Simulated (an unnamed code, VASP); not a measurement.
# SnO2 in two plane-wave programs, part 2 of 2

One calculation is typed for both programs; each brings its own data sets. How far apart do they land? The cell is taken from a series of runs on this material, whose earlier steps may have relaxed, scaled, displaced or heated it; both programs get it as it stands.

VASP 6.6.1 and the unnamed code.

So far: The starting structure; VASP: G0W0 gap, LDA.

**3. The unnamed code: G0W0 gap, LDA**

Level of this step: the unnamed code beside VASP: G0W0 on Kohn-Sham DFT, plane waves, LDA (unnamed code).

The unnamed code runs on its PAW soft_1 files.

The same cell, functional (in two slightly different forms) and mesh now go to the unnamed code, which takes its cutoff from its data sets.

File input.yaml:

```yaml
crystal:
  lattice:
    - [4.7114704392, 0.0, 0.0]
    - [0.0, 5.7221576688, 0.0]
    - [0.0, 0.0, 5.24711425]
  atoms:
    - { symbol: Sn, position: [0.5, 0.6653189711, 0.75] }
    - { symbol: Sn, position: [0.0, 0.8346810289, 0.25] }
    - { symbol: Sn, position: [0.5, 0.3346810289, 0.25] }
    - { symbol: Sn, position: [0.0, 0.1653189711, 0.75] }
    - { symbol: O, position: [0.7297859458, 0.6070302987, 0.0783479184] }
    - { symbol: O, position: [0.2297859458, 0.8929697013, 0.9216520816] }
    - { symbol: O, position: [0.7702140542, 0.8929697013, 0.5783479184] }
    - { symbol: O, position: [0.2702140542, 0.6070302987, 0.4216520816] }
    - { symbol: O, position: [0.7297859458, 0.3929697013, 0.5783479184] }
    - { symbol: O, position: [0.2297859458, 0.1070302987, 0.4216520816] }
    - { symbol: O, position: [0.7702140542, 0.1070302987, 0.0783479184] }
    - { symbol: O, position: [0.2702140542, 0.3929697013, 0.9216520816] }
kpoints:
  mp_grid: { grid: [4, 2, 2] }
hamiltonian:
  xc: lda
  pseudopotentials: { kind: paw, paw: { folder: soft_1 }, xc_functional: pbe }
scf:
  occupations: { method: fixed }
gw:
  n_empty_bands: 537
  ecut_chi: 140
  qp_bands: [v4, c4]
  qp_kpoints: band_edges
  screening: { model: contour_deformation }
```

Started as:

```sh
$ dft run input.yaml --threads 2 --pin off --max-ram 92160MiB --backend cuda --events-out ev --progress --plain --runs-dir out --devices 1 --max-vram 13GiB
```

Numbers of over 12 decimals in the logs are rounded to 6 here.

Output:

```text
GPUs: using 1 of 1 available (devices: 1).
Engine: dft, x86_64-unknown-linux-gnu
Pseudopotentials: kind: paw
Pseudopotential: Sn, paw, valence charge 14, recommended cutoff 420 eV (normal), soft_1/Sn.paw
Pseudopotential: O, paw, valence charge 6, recommended cutoff 420 eV (normal), soft_1/O.paw
Functional definition: SPW92
  exchange = slater_x
  correlation = pw_c
device memory: the entry about to start is reckoned to put 1.8 GiB on a device that reports 36.1 GiB free (of which the cap on the GPU budget leaves the run 13.0 GiB)
GPU FFT provider: cuFFT
GPU libraries: cuBLAS 13.8.2, cuFFT 12.4.0, cuSOLVER 12.3.4
Crystal: 12 atoms, lattice volume = 141.461 Å³
Basis set: ecut = 420 eV, 2745 PW (Γ)
Bands: 64, of which v1, the nominal top of the filled ones, is band 52 counted from 1 (51 counted from 0)
Symmetry: 8 space group operations
Space group: Pbcn (ITA 60), of the structure as read, at distance tolerance 5.2e-5 Å
k-points: 12 of 16
Non-local potential: Sn, projectors of the file, l = 0: 2, l = 1: 2, l = 2: 2, l = 3: 1
Non-local potential: O, projectors of the file, l = 0: 2, l = 1: 2, l = 2: 1
PAW form: soft (Blöchl's): semilocal exchange-correlation on the pseudo side does not see the compensation charge
PAW frozen core: Sn, regenerated for the run's functional, and the local potential with it (the file was generated under x = pbe(κ = 0.804, μ = 0.219515), c = pbe(β = 0.066725))
PAW frozen core: O, regenerated for the run's functional, and the local potential with it (the file was generated under x = pbe(κ = 0.804, μ = 0.219515), c = pbe(β = 0.066725))
PAW one-centre angular grid: Sn, 590 points (default); XC on 64 Gauss nodes
PAW one-centre angular grid: O, 110 points (default); XC on 64 Gauss nodes
Initial density: superposition of atomic densities (chi_scale 0.1, normalization cell, long waves kept (reshape's long-wave potential 0.00 eV rms))
Initial wavefunctions: pseudopotential atomic-orbital guess
GPU buffer pool allocated for 46080 grid points (all kernels)
GPU transforms: local potential and band sums: pruned to the plane-wave sphere, on 32×40×36
Functional: x = slater, c = lda
SCF iter   1: F=—  HF=-27962.209056 eV  |F-HF|=—  |Δ(HF+E_count)|=         —  Δρ=6.89e-2  dr2=5.00e0  ethr=3.10e-3  ⟨swp⟩=4.0  Hψ=2705  notcnv=0  defer=113
preconditioner: auto → Resta (q_TF=auto, 2.592 Å⁻¹)  ε∞=3.6  [insulator: Δε(μ)=1.772 eV  Ē_g=19.865 eV  n_scr=38 (ndim 8)  ℏωp=31.8 eV  f_vac=0.000  ε∞_Penn≈3.6]
SCF iter   2: F=—  HF=-27961.071758 eV  |F-HF|=—  |Δ(HF+E_count)|=    1.14e0  Δρ=3.43e-2  dr2=8.64e-1  ethr=3.10e-3  ⟨swp⟩=3.0  Hψ=1556  notcnv=0  defer=105
SCF iter   3: F=—  HF=-27960.861203 eV  |F-HF|=—  |Δ(HF+E_count)|=   2.11e-1  Δρ=1.03e-2  dr2=1.35e-1  ethr=8.31e-4  ⟨swp⟩=3.0  Hψ=1288  notcnv=0  defer=113
SCF iter   4: F=—  HF=-27960.828549 eV  |F-HF|=—  |Δ(HF+E_count)|=   3.27e-2  Δρ=1.91e-3  dr2=3.60e-3  ethr=1.30e-4  ⟨swp⟩=2.0  Hψ=972  notcnv=0  defer=114
SCF iter   5: F=—  HF=-27960.829291 eV  |F-HF|=—  |Δ(HF+E_count)|=   7.42e-4  Δρ=5.78e-4  dr2=3.58e-4  ethr=3.46e-6  ⟨swp⟩=2.3  Hψ=1074  notcnv=0  defer=114
SCF iter   6: F=—  HF=-27960.829384 eV  |F-HF|=—  |Δ(HF+E_count)|=   9.27e-5  Δρ=7.36e-5  dr2=6.26e-6  ethr=3.44e-7  ⟨swp⟩=2.8  Hψ=1091  notcnv=0  defer=99
SCF iter   7: F=—  HF=-27960.829386 eV  |F-HF|=—  |Δ(HF+E_count)|=   1.89e-6  Δρ=1.37e-5  dr2=3.23e-7  ethr=6.02e-9  ⟨swp⟩=2.0  Hψ=1026  notcnv=0  defer=91
SCF iter   8: F=-27960.829386 eV  HF=-27960.829386 eV  |F-HF|=1.13e-10  |Δ(HF+E_count)|=   1.04e-7  Δρ=2.69e-6  dr2=8.93e-9  ethr=9.62e-11  ⟨swp⟩=11.1  Hψ=2774  notcnv=0
SCF 1 converged in 8 iterations: F = -27960.829386 eV  dr2 = 8.93e-9
  greatest PAW one-centre occupation: 0.997 electrons in one spin orbital (limit 2), on the Sn atom at site 2 (counted from 0), in its partial waves of l = 2
device memory: the entry about to start is reckoned to put 2.2 GiB (of the 2.3 GiB reckoned in all, the device holds 0.1 GiB already) on a device that reports 36.1 GiB free (of which the cap on the GPU budget leaves the run 13.0 GiB)
NSCF: frozen V_eff on 12 k-points
the band table was solved once the SCF had ended and its energy, with any forces and stress, was formed, with the checks that follow a solve (2969 applications of the Hamiltonian). They found nothing against the state; the energy, forces and stress were not computed again (output.eigenvalues in the input reference)
device memory: the entry about to start is reckoned to put 3.8 GiB on a device that reports 36.2 GiB free (of which the cap on the GPU budget leaves the run 13.0 GiB)
NSCF: frozen V_eff on 12 k-points
G₀W₀ screening: q 1/12
[... further progress lines ...]
SCF converged after 8 iterations
Free energy (F): -27960.829386 eV
Harris-Foulkes:  -27960.829386 eV  (|F-HF|=1.13e-10)
Internal energy: -27960.829386 eV  (E = F + TS)
E sigma→0 (E₀):  -27960.829386 eV
Fermi energy:    9.049083 eV
--- Per-component energies (eV) ---
  E_band       = -235.920809
[...]
--- G₀W₀: contour deformation, 7 samples at zero and on the imaginary axis and 1 off it, 16 q-points, 537 empty bands' worth ---
  eigenvalues of the whole cell's RPA ε∞ on this k-mesh (on a slab, of 1 + 4πα/V) = 5.9472, 5.9684, 5.9712; static W/v taken at q = 0 is 0.167837
  bands read: the sum over 589 bands ends inside a degenerate multiplet in 10 slots, whose members it reads at an even weight; the widest, k=3: bands 589 to 592 (counted from 1) at 1/4 each
  gw.qp_kpoints: band_edges: 12 of 12 stored k-points solved, in 1 pass; an edge of the gap read off the rows below is read off those points alone
  `?` marks the rows in doubt; gw_qp.tsv's column doubts and the gw_qp event give each row's grounds
    ik  band        ε_KS         Σx   Σc(E_QP)       V_xc       Z   E_QP_lin       E_QP  E_QP is
     0    49      8.4645   -26.1661     4.9199   -20.6815  0.7305     7.8882     7.8999  root
     0    50      8.9139   -26.7268     5.1514   -20.9747  0.7307     8.3007     8.3132  root
     0    51      8.9389   -26.4346     4.9540   -20.9351  0.7329     8.3840     8.3935  root
     0    52      9.0491   -26.9216     5.1795   -21.1409  0.7319     8.4357     8.4479  root
     0    53     10.4002   -14.5214    -3.5997   -19.0087  0.7998    11.3130    11.2877  root
     0    54     15.1406   -14.7066    -4.9270   -20.9262  0.7624    16.5861    16.4331  root ?
     0    55     15.2331   -14.2040    -4.9164   -20.5291  0.7730    16.7043    16.6417  root ?
     0    56     15.7134    -8.7204    -4.7828   -14.4534  0.8025    16.7009    16.6636  root
     1    49      8.8186   -26.6501     5.1394   -20.9147  0.7306     8.2106     8.2227  root
     1    50      8.8186   -26.6501     5.1394   -20.9147  0.7306     8.2106     8.2227  root
     1    51      8.8991   -26.7602     5.0422   -21.1299  0.7327     8.2992     8.3109  root
     1    52      8.8991   -26.7602     5.0422   -21.1299  0.7327     8.2992     8.3109  root
     1    53     13.4720   -15.3694    -4.1033   -20.6323  0.7786    14.7046    14.6317  root
     1    54     13.4720   -15.3694    -4.1033   -20.6323  0.7786    14.7046    14.6317  root
     1    55     15.1327   -13.1322    -4.9817   -19.3691  0.7737    16.5013    16.3879  root ?
     1    56     15.1327   -13.1322    -4.9817   -19.3691  0.7737    16.5013    16.3879  root ?
     2    49      8.1538   -26.1825     4.9035   -20.6891  0.7301     7.5508     7.5639  root
     2    50      8.1538   -26.1825     4.9035   -20.6891  0.7301     7.5508     7.5639  root
     2    51      8.9646   -26.6319     5.0952   -20.9576  0.7319     8.3744     8.3855  root
     2    52      8.9646   -26.6319     5.0952   -20.9576  0.7319     8.3744     8.3855  root
     2    53     13.1053   -15.5967    -3.8566   -20.5619  0.7798    14.2695    14.2139  root
     2    54     13.1053   -15.5967    -3.8566   -20.5619  0.7798    14.2695    14.2139  root
     2    55     15.8527   -14.1587    -5.1705   -20.8211  0.7641    17.4004    17.3446  root
     2    56     15.8527   -14.1587    -5.1705   -20.8211  0.7641    17.4004    17.3446  root
     3    49      8.7497   -26.5583     5.1812   -20.7596  0.7298     8.1187     8.1322  root
     3    50      8.7497   -26.5583     5.1812   -20.7596  0.7298     8.1187     8.1322  root
     3    51      8.7497   -26.5583     5.1812   -20.7596  0.7298     8.1187     8.1322  root
     3    52      8.7497   -26.5583     5.1812   -20.7596  0.7298     8.1187     8.1322  root
     3    53     14.5364   -14.9377    -4.5863   -20.7754  0.7716    15.9027    15.7877  root ?
     3    54     14.5364   -14.9377    -4.5863   -20.7754  0.7716    15.9027    15.7877  root ?
     3    55     14.5364   -14.9377    -4.5863   -20.7754  0.7716    15.9027    15.7877  root ?
     3    56     14.5364   -14.9377    -4.5863   -20.7754  0.7716    15.9027    15.7877  root ?
[...]
4    56     14.9844   -14.4836    -4.8780   -20.6563  0.7725    16.4338    16.2791  root ?
[...]
5    55     14.9589   -14.0854    -4.8861   -20.2466  0.7706    16.3682    16.2338  root ?
     5    56     14.9589   -14.0854    -4.8861   -20.2466  0.7706    16.3682    16.2338  root ?
[...]
7    53     14.1159   -14.3987    -4.4898   -20.0997  0.7804    15.4184    15.3272  root ?
     7    54     14.1159   -14.3987    -4.4898   -20.0997  0.7804    15.4184    15.3272  root ?
     7    55     14.8066   -14.8550    -4.7585   -20.8929  0.7681    16.2240    16.0859  root ?
     7    56     14.8066   -14.8550    -4.7585   -20.8929  0.7681    16.2240    16.0859  root ?
[...]
8    55     14.2495   -13.6992    -4.5974   -19.5182  0.7843    15.5678    15.4711  root ?
     8    56     14.2495   -13.6992    -4.5974   -19.5182  0.7843    15.5678    15.4711  root ?
[...]
10    49      8.4819   -26.6220     4.7232   -21.3575  0.7357     7.9310     7.9407  root
    10    50      8.4819   -26.6220     4.7232   -21.3575  0.7357     7.9310     7.9407  root
    10    51      8.8832   -26.7399     5.3339   -20.7602  0.7295     8.2227     8.2374  root
    10    52      8.8832   -26.7399     5.3339   -20.7602  0.7295     8.2227     8.2374  root
    10    53     13.9684   -14.7661    -4.4975   -20.4763  0.7768    15.2743    15.1811  root ?
    10    54     13.9684   -14.7661    -4.4975   -20.4763  0.7768    15.2743    15.1811  root ?
    10    55     15.0606   -14.5956    -4.7673   -20.6426  0.7663    16.4697    16.3404  root ?
    10    56     15.0606   -14.5956    -4.7673   -20.6426  0.7663    16.4697    16.3404  root ?
    11    49      8.7014   -26.5187     5.3089   -20.5520  0.7285     8.0277     8.0436  root
    11    50      8.7014   -26.5187     5.3089   -20.5520  0.7285     8.0277     8.0436  root
    11    51      8.7014   -26.5187     5.3089   -20.5520  0.7285     8.0277     8.0436  root
    11    52      8.7014   -26.5187     5.3089   -20.5520  0.7285     8.0277     8.0436  root
    11    53     14.4126   -14.4772    -4.6144   -20.3352  0.7765    15.7659    15.6563  root ?
    11    54     14.4126   -14.4772    -4.6144   -20.3352  0.7765    15.7659    15.6563  root ?
    11    55     14.4126   -14.4772    -4.6144   -20.3352  0.7765    15.7659    15.6563  root ?
    11    56     14.4126   -14.4772    -4.6144   -20.3352  0.7765    15.7659    15.6563  root ?
```

Wall time 24 s (1 × NVIDIA H100 80GB HBM3 (shared by up to 6 runs) with 2 threads of AMD EPYC 7R13 (Zen 3), shared host); peak memory 2 GiB.

Reading the cycles: dr2 is the Hartree energy of the density residual (eV), the measure of convergence; HF is the Harris–Foulkes estimate of the energy, which meets the free energy F at convergence.

**4. Comparison**

Known differences besides the potentials themselves: the two LDA forms differ slightly; fixed occupations in the unnamed code, narrow Gaussian smearing in VASP; the cutoff is 420 eV in the unnamed code and 440 eV in VASP; VASP's log shows a relativistic correction to its local exchange, the unnamed code's none; the unnamed code integrates over frequency by contour deformation, VASP on a grid of NOMEGA points; the unnamed code's G0W0 levels solve the quasiparticle equation, VASP's are linearised. Total energies have different zeros and are not compared.

Compared:

```tsv
quantity	unnamed code	VASP	difference
G0W0 gap on the mesh (eV)	2.84	2.84	0.00
Kohn-Sham gap under it (eV)	1.35	1.38	-0.03
```

**5. What came out**

```
difference in G0W0 gap on the mesh (G0W0 gap, LDA) : -8.9e-4 eV
```

In words: The difference in G0W0 gap on the mesh is -8.9e-4 eV (G0W0 gap, LDA). Such differences can come from data sets, numerical settings and the points named under the comparisons, not from the functional's error against experiment.

[Lines on the potential files, build, host, timing and source positions are cut from VASP's logs without a mark.]

[Logs are printed without paths, hosts, clocks, repeated set-up lines and the standing remarks that a program may print on its own settings, such as how far it seeks lower states.]

[Hosts, paths, dates, database ids (printed as entryN), source tags and the programs' standing remarks are cut or masked in the printed files.]
